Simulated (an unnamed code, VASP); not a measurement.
# SnS2 in two plane-wave programs, part 2 of 3

Aim: how closely do two programs agree when they are given the same cell, functional and k mesh? The cell is taken from a series of runs on this material, whose earlier steps may have relaxed, scaled, displaced or heated it; both programs get it as it stands.

VASP 6.6.1 and the unnamed code.

So far: The starting structure; VASP: zone-centre phonons, PBE, pair 1.

## (3) the unnamed code: zone-centre phonons, PBE, pair 1

Level of this step: the unnamed code beside VASP: Kohn-Sham DFT, plane waves, PBE (unnamed code).

The unnamed code runs on its PAW soft_1 files.

The same cell, functional and mesh now go to the unnamed code, which takes its cutoff from its data sets.

input.yaml

```yaml
crystal:
  lattice:
    - [3.5785367058, 0.0, 0.0]
    - [-1.7892683529, 3.0991036956, 0.0]
    - [0.0, 0.0, 30.0]
  atoms:
    - { symbol: Sn, position: [0.3333333333, 0.6666666667, 0.3333333333] }
    - { symbol: S, position: [0.6666666667, 0.3333333333, 0.3873117531] }
    - { symbol: S, position: [0.6666666667, 0.3333333333, 0.2793549136] }
  periodic: [true, true, false]
kpoints:
  mp_grid: { grid: [9, 9, 1] }
hamiltonian:
  xc: pbe
  pseudopotentials: { kind: paw, paw: { folder: soft_1 } }
scf:
  occupations: { method: fixed }
output:
  eigenvalues: true
phonons:
  method: dfpt
```

Started as:

```console
$ dft run input.yaml --threads 4 --pin off --max-ram 16384MiB --backend cpu --events-out ev --progress --plain --runs-dir out
```

Numbers of over 12 decimals in the logs are rounded to 6 here.

Output:

```text
Engine: dft, aarch64-unknown-linux-gnu
Pseudopotentials: kind: paw
Pseudopotential: Sn, paw, valence charge 14, recommended cutoff 420 eV (normal), soft_1/Sn.paw
Pseudopotential: S, paw, valence charge 6, recommended cutoff 420 eV (normal), soft_1/S.paw
Functional definition: PBE
  parameter kappa = 0.804
  parameter beta = 0.066725
  exchange = pbe_x(kappa = kappa, mu = beta*pi^2/3)
  correlation = pbe_c(beta = beta)
Crystal: 3 atoms, lattice volume = 332.708 Å³
Basis set: ecut = 420 eV, 6419 PW (Γ), exchange–correlation on 48×48×432 points (8 copies of the dense FFT grid, shifted against one another)
Bands: 17, of which v1, the nominal top of the filled ones, is band 13 counted from 1 (12 counted from 0)
Symmetry: 12 space group operations
k-points: 25 of 81 (irreducible under 2 space group operations, time reversal used)
Non-local potential: Sn, projectors of the file, l = 0: 2, l = 1: 2, l = 2: 2, l = 3: 1
Non-local potential: S, projectors of the file, l = 0: 2, l = 1: 2, l = 2: 1
PAW form: soft (Blöchl's): semilocal exchange-correlation on the pseudo side does not see the compensation charge
PAW one-centre angular grid: Sn, 590 points (default); XC on 64 Gauss nodes
PAW one-centre angular grid: S, 110 points (default); XC on 64 Gauss nodes
Initial density: superposition of atomic densities (neutral atoms: chi_scale 0, normalization atom)
Initial wavefunctions: pseudopotential atomic-orbital guess
Functional: x = pbe(κ = 0.804, μ = 0.219515), c = pbe(β = 0.066725)
SCF iter   1: F=—  HF=-7829.334459 eV  |F-HF|=—  |Δ(HF+E_count)|=         —  Δρ=1.88e-2  dr2=2.21e0  ethr=3.10e-3  ⟨swp⟩=8.6  Hψ=2762  notcnv=0  defer=50
preconditioner: auto → none  [insulator: Δε(μ)=1.371 eV  Ē_g=15.214 eV  n_scr=16 (ndim 8)  ℏωp=10.4 eV  f_vac=0.758  ε∞_Penn≈1.5]
SCF iter   2: F=—  HF=-7828.879737 eV  |F-HF|=—  |Δ(HF+E_count)|=   4.55e-1  Δρ=9.95e-3  dr2=8.13e-1  ethr=3.10e-3  ⟨swp⟩=4.9  Hψ=1468  notcnv=0  defer=50
SCF iter   3: F=—  HF=-7828.701422 eV  |F-HF|=—  |Δ(HF+E_count)|=   1.78e-1  Δρ=4.81e-3  dr2=8.60e-2  ethr=3.10e-3  ⟨swp⟩=4.1  Hψ=907  notcnv=0  defer=50
SCF iter   4: F=—  HF=-7828.692653 eV  |F-HF|=—  |Δ(HF+E_count)|=   8.77e-3  Δρ=1.94e-3  dr2=8.32e-3  ethr=3.31e-4  ⟨swp⟩=3.8  Hψ=969  notcnv=0  defer=50
SCF iter   5: F=—  HF=-7828.692642 eV  |F-HF|=—  |Δ(HF+E_count)|=   1.10e-5  Δρ=3.41e-4  dr2=2.53e-4  ethr=3.20e-5  ⟨swp⟩=4.0  Hψ=870  notcnv=0  defer=50
SCF iter   6: F=—  HF=-7828.692695 eV  |F-HF|=—  |Δ(HF+E_count)|=   5.28e-5  Δρ=5.78e-5  dr2=6.61e-6  ethr=9.74e-7  ⟨swp⟩=2.9  Hψ=843  notcnv=0  defer=50
SCF iter   7: F=—  HF=-7828.692700 eV  |F-HF|=—  |Δ(HF+E_count)|=   5.46e-6  Δρ=1.37e-5  dr2=6.96e-7  ethr=2.54e-8  ⟨swp⟩=3.5  Hψ=987  notcnv=0  defer=50
SCF iter   8: F=—  HF=-7828.692748 eV  |F-HF|=—  |Δ(HF+E_count)|=   4.81e-5  Δρ=2.77e-6  dr2=6.25e-8  ethr=2.68e-9  ⟨swp⟩=3.8  Hψ=1036  notcnv=0  defer=50
SCF iter   9: F=—  HF=-7828.692748 eV  |F-HF|=—  |Δ(HF+E_count)|=   2.13e-8  Δρ=5.61e-7  dr2=2.38e-9  ethr=2.40e-10  ⟨swp⟩=3.6  Hψ=897  notcnv=0  defer=50
SCF iter  10: F=-7828.692748 eV  HF=-7828.692748 eV  |F-HF|=1.64e-11  |Δ(HF+E_count)|=  6.36e-10  Δρ=8.85e-8  dr2=5.00e-11  ethr=1.00e-12  ⟨swp⟩=20.0  Hψ=6052  notcnv=0
SCF 1 converged in 10 iterations: F = -7828.692748 eV  dr2 = 5.00e-11
  greatest PAW one-centre occupation: 0.993 electrons in one spin orbital (limit 2), on the Sn atom at site 0 (counted from 0), in its partial waves of l = 2
DFPT response loops at Γ: preconditioner auto → none (the input reference at scf.mixing.eps_inf says where Resta's filter doesn't serve); β = 0.50; Broyden in place of MSR1
SCF converged after 10 iterations
Free energy (F): -7828.692748 eV
Harris-Foulkes:  -7828.692748 eV  (|F-HF|=1.64e-11)
Internal energy: -7828.692748 eV  (E = F + TS)
E sigma→0 (E₀):  -7828.692748 eV
Fermi energy:    -6.345385 eV
--- Per-component energies (eV) ---
  E_band       = -461.309672
  E_kinetic    = 378.085066
  E_local      = -34936.467028  (includes V_loc(G=0)·N_el)
  E_nonlocal   = 214.322960
  E_hartree    = 17236.023792
  E_xc         = -301.687580
  E_vxc        = -243.180263  (∫ρ·V_xc dr)
  E_paw        = -5588.797422  (= ΣΔE_a)
  E_vpaw       = -346.117334  (= ΣTr[D̂ρ^β])
  E_aug_tail   = 0.000297  (compensation charges beyond the density's cutoff)
  E_ewald      = 15169.827167
  E_smearing   = -0.000000  (= −TS)
  E_closure    = -0.000000  (closes the sum)
  Σ components = -7828.692748   (vs F -7828.692748, Δ=0.00e0)
--- Band table (eV; the first three rows and the last of 25) ---
  k-point 0: bands = [... 9 lower, -7.0963, -7.0963, -6.3454, -6.3454, -5.1691, -1.6691, -1.2225, -1.2225]
  k-point 1: bands = [... 9 lower, -7.8866, -7.3261, -6.9384, -6.4319, -4.5768, -1.8135, -1.1003, -0.9719]
  k-point 2: bands = [... 9 lower, -8.4779, -7.8239, -7.3399, -6.6365, -4.4033, -2.5950, -0.5976, -0.5696]
  k-point 24: bands = [... 9 lower, -9.7083, -9.6758, -7.7179, -6.8462, -4.5651, -2.7886, -0.7478, -0.0229]
--- Phonons (Γ-DFPT): 4 representative perturbations + reference, on 25 of 81 k-points (Σ response iterations 19) ---
  k mesh reduced under 2 symmetry operations, with k and −k counted as one. Each operation leaves every solved perturbation unchanged. A smaller set is not used because it would not reduce the number of displacements times k-points to solve
  ASR residual: 2.823e-4 → 0.000e0 eV/Å²; symmetrization residual: 1.288e-5 eV/Å²
  ASR residual per site (eV/Å²): 2.82e-4 9.92e-5 9.92e-5
  Γ frequencies (cm⁻¹): -112.00 -112.00 0.00 0.00 0.00 189.92 189.92 342.94 352.51
  non-analytic LO–TO correction: not included (Born effective charges unavailable; polar crystals: no LO–TO splitting at Γ)
```

Wall time 25 s (4 threads of Arm Neoverse V1, shared host); peak memory 0.95 GiB.

Reading the cycles: dr2 is the Hartree energy of the density residual (eV), the measure of convergence; HF is the Harris–Foulkes estimate of the energy, which meets the free energy F at convergence.

## (4) Differences

Known differences besides the potentials themselves: fixed occupations in the unnamed code, narrow Gaussian smearing in VASP; the unnamed code cuts the interaction across the vacuum, VASP repeats the sheet with a dipole correction (LDIPOL); the cutoff is 420 eV in the unnamed code and 500 eV in VASP. Total energies have different zeros and are not compared.

The two programs side by side:

```tsv
quantity	unnamed code	VASP	difference
frequency 3 of the sorted lists (cm⁻¹)	0.0	-55.4	+55.4
```

That frequency is where the two lists differ most. Here are all the zone-centre modes by rising frequency (cm⁻¹; imaginary ones negative). Three are rigid translations and should lie at zero:

```tsv
program	modes
unnamed code	-112.0, -112.0, 0.0, 0.0, 0.0, 189.9, 189.9, 342.9, 352.5
VASP	-114.4, -114.4, -55.4, -0.2, -0.2, 189.0, 189.0, 352.4, 361.1
```

Not compared: the zone-centre modes one by one (VASP has an acoustic mode far from zero). Where the cell holds vacuum, a pressure given here is an average over it and none of the material.

## (5) the unnamed code: zone-centre phonons, PBE, pair 2

Second derivatives magnify differences that forces hide, and they need a tight electronic threshold.

The cell is taken from a series of runs on this material, whose earlier steps may have relaxed, scaled, displaced or heated it; both programs get it as it stands.

input.yaml, the sections that differ from step 3:

```yaml
crystal:
  lattice:
    - [3.5423898704, 0.0, 0.0]
    - [-1.7711949352, 3.1304077733, 0.0]
    - [0.0, 0.0, 30.0]
  atoms:
    - { symbol: Sn, position: [0.3339688369, 0.6679376738, 0.3333333333] }
    - { symbol: S, position: [0.6663489149, 0.3326978297, 0.3873158304] }
    - { symbol: S, position: [0.6663489149, 0.3326978297, 0.2793508363] }
  periodic: [true, true, false]
# kpoints, hamiltonian, scf, output, phonons: as in step 3
```

Output:

```text
zone centre: on kpoints.mp_grid the ground state, and the responses unless they are solved on pairs of k-points, stand on 25 of the mesh's 81 k-points, reduced under 2 symmetry operations, with k and −k counted as one. Each operation leaves every solved displacement unchanged or reverses it
[...]
Crystal: 3 atoms, lattice volume = 332.674 Å³
[...]
k-point 2: bands = [... 9 lower, -8.5185, -7.7184, -7.3474, -6.5594, -4.3508, -2.6026, -0.5141, -0.4941]
  k-point 24: bands = [... 9 lower, -9.7312, -9.6565, -7.7058, -6.8355, -4.6013, -2.8178, -0.8730, -0.1176]
  ° read free of the cell's end (the report's vacuum.weakly_bound_levels)
[...]
ASR residual: 4.913e-5 → 0.000e0 eV/Å²; symmetrization residual: 5.492e-6 eV/Å²
  ASR residual per site (eV/Å²): 4.91e-5 2.60e-5 2.60e-5
  Γ frequencies (cm⁻¹): -116.62 -107.53 0.00 0.00 0.00 187.36 192.18 342.88 352.49
[...]
[key lines of the parts left out:]
SCF converged after 10 iterations
Free energy (F): -7828.687583 eV
Fermi energy:    -6.290184 eV
```

Run time: 35 s. Hardware: 4 threads of Arm Neoverse V1, shared host; peak memory 1.1 GiB.

## (6) VASP: zone-centre phonons, PBE, pair 2

The same cell, functional and mesh now go to VASP, with its own data sets.

INCAR

```
SYSTEM = SnS2
PREC = Accurate
ENCUT = 500
EDIFF = 1E-08
NELM = 120
ISMEAR = 0
SIGMA = 0.01
LREAL = .FALSE.
ALGO = Normal
GGA = PE
NBANDS = 19
LORBIT = 11
LWAVE = .FALSE.
LCHARG = .FALSE.
ISIF = 2
LDIPOL = .TRUE.
IDIPOL = 3
DIPOL = 0.5 0.5 0.333
LVHAR = .TRUE.
IBRION = 8
LASPH = .TRUE.
GGA_COMPAT = .FALSE.
EFERMI = MIDGAP
NELMDL = -8
KPAR = 2
```

POSCAR

```
SnS2
1.0
    3.5423898704      0.0000000000      0.0000000000
   -1.7711949352      3.1304077733      0.0000000000
    0.0000000000      0.0000000000     30.0000000000
Sn S
1 2
Direct
    0.3339688369      0.6679376738      0.3333333333
    0.6663489149      0.3326978297      0.3873158304
    0.6663489149      0.3326978297      0.2793508363
```

KPOINTS

```
Automatic mesh
0
Gamma
9 9 1
0 0 0
```

Potentials, in the order of the species: Sn_d and S (PBE family, release 64).

Started as:

```console
$ mpirun -np 2 vasp_std
```

Output:

```text
[... set-up lines as in an earlier step ...]
 entering main loop
       N       E                     dE             d eps       ncg     rms          rms(c)
DAV:   1     0.180193352330E+03    0.18019E+03   -0.10463E+04  1150   0.101E+03
DAV:   2     0.984305195060E+01   -0.17035E+03   -0.16660E+03  1314   0.222E+02
DAV:   3    -0.122942710234E+02   -0.22137E+02   -0.22066E+02  1204   0.917E+01
DAV:   4    -0.129678158329E+02   -0.67354E+00   -0.67240E+00  1416   0.194E+01
[...]
DAV:  26    -0.123429320295E+02   -0.73358E-07   -0.14215E-10   947   0.737E-05    0.676E-05
DAV:  27    -0.123429320475E+02   -0.17994E-07    0.21012E-10   957   0.643E-05    0.192E-05
DAV:  28    -0.123429320558E+02   -0.82946E-08    0.26350E-10   825   0.374E-05
   1 F= -.12342932E+02 E0= -.12342932E+02  d E =0.000000E+00
 Linear response reoptimize wavefunctions to high precision
DAV:   1    -0.123429320598E+02   -0.40000E-08    0.26583E-10   987   0.251E-05
DAV:   2    -0.123429320598E+02    0.72760E-11    0.28608E-10   787   0.980E-06
 Linear response DOF=           6
 Linear response progress:
[...]
RMM:  12    -0.100969098526E+00   -0.11882E-07    0.24919E-07  2032   0.205E-05    0.460E-06
RMM:  13    -0.100969113222E+00   -0.14696E-07    0.13723E-08  2173   0.890E-06    0.102E-06
RMM:  14    -0.100969114913E+00   -0.16917E-08   -0.10410E-08  1827   0.678E-06    0.532E-07
 first order change of Fermi-energy  -0.10528E+00
 force on displaced ion       2 direction 2 :  -0.000  -0.503   0.140
 Linear response progress:
  Degree of freedom:   6/  6
       N       E                     dE             d eps       ncg     rms          rms(c)
RMM:   1    -0.169005118564E+00   -0.16901E+00   -0.10357E-01  2279   0.220E+00
RMM:   2    -0.136819476519E+00    0.32186E-01   -0.16311E-02  1969   0.680E-01    0.265E-01
RMM:   3    -0.134809977633E+00    0.20095E-02   -0.54409E-03  1795   0.282E-01    0.153E-01
RMM:   4    -0.134272112929E+00    0.53786E-03   -0.68063E-04  1829   0.126E-01    0.546E-02
[...]
RMM:  23    -0.134818192511E+00   -0.48730E-07    0.26036E-09  1708   0.575E-06    0.266E-07
RMM:  24    -0.134818203588E+00   -0.11076E-07   -0.52356E-10  1348   0.326E-06    0.130E-07
RMM:  25    -0.134818210035E+00   -0.64471E-08   -0.27284E-09  1439   0.329E-06    0.707E-08
 first order change of Fermi-energy   0.21878E+00
 force on displaced ion       2 direction 3 :   0.000   0.127 -13.312
 Linear response finished
```

Hardware: 2 MPI ranks of Intel Xeon 6975P-C (Granite Rapids), shared host.

From OUTCAR (step 6):

```text
  Total        1.2803080      0.2644718     -0.0607248      0.0000000      0.0000000      0.0000000
  in kB        6.1660423      1.2737128     -0.2924542      0.0000000      0.0000000      0.0000000
  external PRESSURE =       2.3824336 kB  Pullay stress =       0.0000000 kB

 POSITION                                       TOTAL-FORCE (eV/Angst)
 -----------------------------------------------------------------------------------
      0.00000      2.09092     10.00000         0.000000      0.000139      0.000000
      1.77119      1.04148     11.61947        -0.000000     -0.000069     -0.010859
      1.77119      1.04148      8.38053        -0.000000     -0.000069      0.010859
 -----------------------------------------------------------------------------------
    total drift:                                0.000000     -0.000689      0.000045

[... 2 further parts left out ...]
```

## (7) Side by side

The two programs side by side:

```tsv
quantity	unnamed code	VASP	difference
frequency 3 of the sorted lists (cm⁻¹)	0.0	-55.3	+55.3
```

That frequency is where the two lists differ most. Here are all the zone-centre modes by rising frequency (cm⁻¹; imaginary ones negative). Three are rigid translations and should lie at zero:

```tsv
program	modes
unnamed code	-116.6, -107.5, 0.0, 0.0, 0.0, 187.4, 192.2, 342.9, 352.5
VASP	-118.5, -110.1, -55.3, -0.2, -0.1, 186.4, 191.3, 352.3, 361.0
```

Not compared: the zone-centre modes one by one (VASP has an acoustic mode far from zero). Where the cell holds vacuum, a pressure given here is an average over it and none of the material.

## Correction: the dipole correction in a response run

The input of VASP's phonon run in step 6 combines linear response (IBRION = 8) with the dipole correction (LDIPOL). VASP doesn't warn of that, but in this version the combination can spoil the modes that move atoms along the normal. The modes show it: a free slab can be moved in any direction at no cost, so three of them must be zero, yet only two lie within 10 cm⁻¹ of zero.

The rerun leaves the dipole correction out. Changes to INCAR:

```diff
-LDIPOL = .TRUE.
-IDIPOL = 3
-DIPOL = 0.5 0.5 0.333
-LVHAR = .TRUE.
-KPAR = 2
+KPAR = 4
```

KPAR shares the k points among the ranks. The runs side by side:

| run | LDIPOL |
| --- | --- |
| first run | on |
| rerun | off |
| finite displacements | on |

The modes in cm⁻¹, with imaginary ones negative and each column sorted, so that a row need not be the same vibration throughout:

| no. | first run | rerun | finite displacements | unnamed code, unchanged |
| --- | --- | --- | --- | --- |
| 1 | -118.5 | -118.5 | -118.9 | -116.6 |
| 2 | -110.1 | -110.1 | -110.2 | -107.5 |
| 3 | -55.3 | -0.2 | -0.1 | 0.0 |
| 4 | -0.2 | -0.1 | -0.1 | 0.0 |
| 5 | -0.1 | -0.1 | 0.0 | 0.0 |
| 6 | 186.4 | 186.4 | 186.3 | 187.4 |
| 7 | 191.3 | 191.3 | 191.2 | 192.2 |
| 8 | 352.3 | 342.8 | 343.5 | 342.9 |
| 9 | 361.0 | 352.2 | 352.2 | 352.5 |

Finite displacements (IBRION = 6) are an independent check, and do work with the dipole correction. Row by row, the rerun and that check differ by at most 0.8 cm⁻¹. Differences are taken before rounding. The first run was on 2 MPI ranks of Intel Xeon 6975P-C (Granite Rapids), shared host. The new runs used another build of VASP 6.6.1, on 4 MPI ranks of AMD EPYC (Zen 4) in a virtual machine, shared host.

Other runs of this study shared this setting, and were rerun too (modes are numbered from the lowest):

| run | quantity | first | rerun |
| --- | --- | --- | --- |
| PBE phonon run, first cell vector 3.579 Å | mode 3 (cm⁻¹) | -55.4 | -0.2 |
|  | mode 8 (cm⁻¹) | 352.4 | 342.9 |
| PBE phonon run, first cell vector 3.615 Å | mode 3 (cm⁻¹) | -55.3 | -0.2 |
|  | mode 8 (cm⁻¹) | 352.3 | 342.8 |

Row by row, the first run and the rerun differ most at no. 3 (-55.3 against -0.2 cm⁻¹), no. 8 (352.3 against 342.8 cm⁻¹) and no. 9 (361.0 against 352.2 cm⁻¹). Row by row, the rerun and the unnamed code differ by at most 2.7 cm⁻¹. The new values replace the first ones. The other numbers above are still those of the first settings.

[end of part 2 of 3]

[Lines on the potential files, build, host, timing and source positions are cut from VASP's logs without a mark.]

[Logs are printed without paths, hosts, clocks, repeated set-up lines and the standing remarks that a program may print on its own settings, such as how far it seeks lower states.]

[Hosts, paths, dates, database ids (printed as entryN), source tags and the programs' standing remarks are cut or masked in the printed files.]

[VASP runs that did not converge can be left out without a line of their own.]
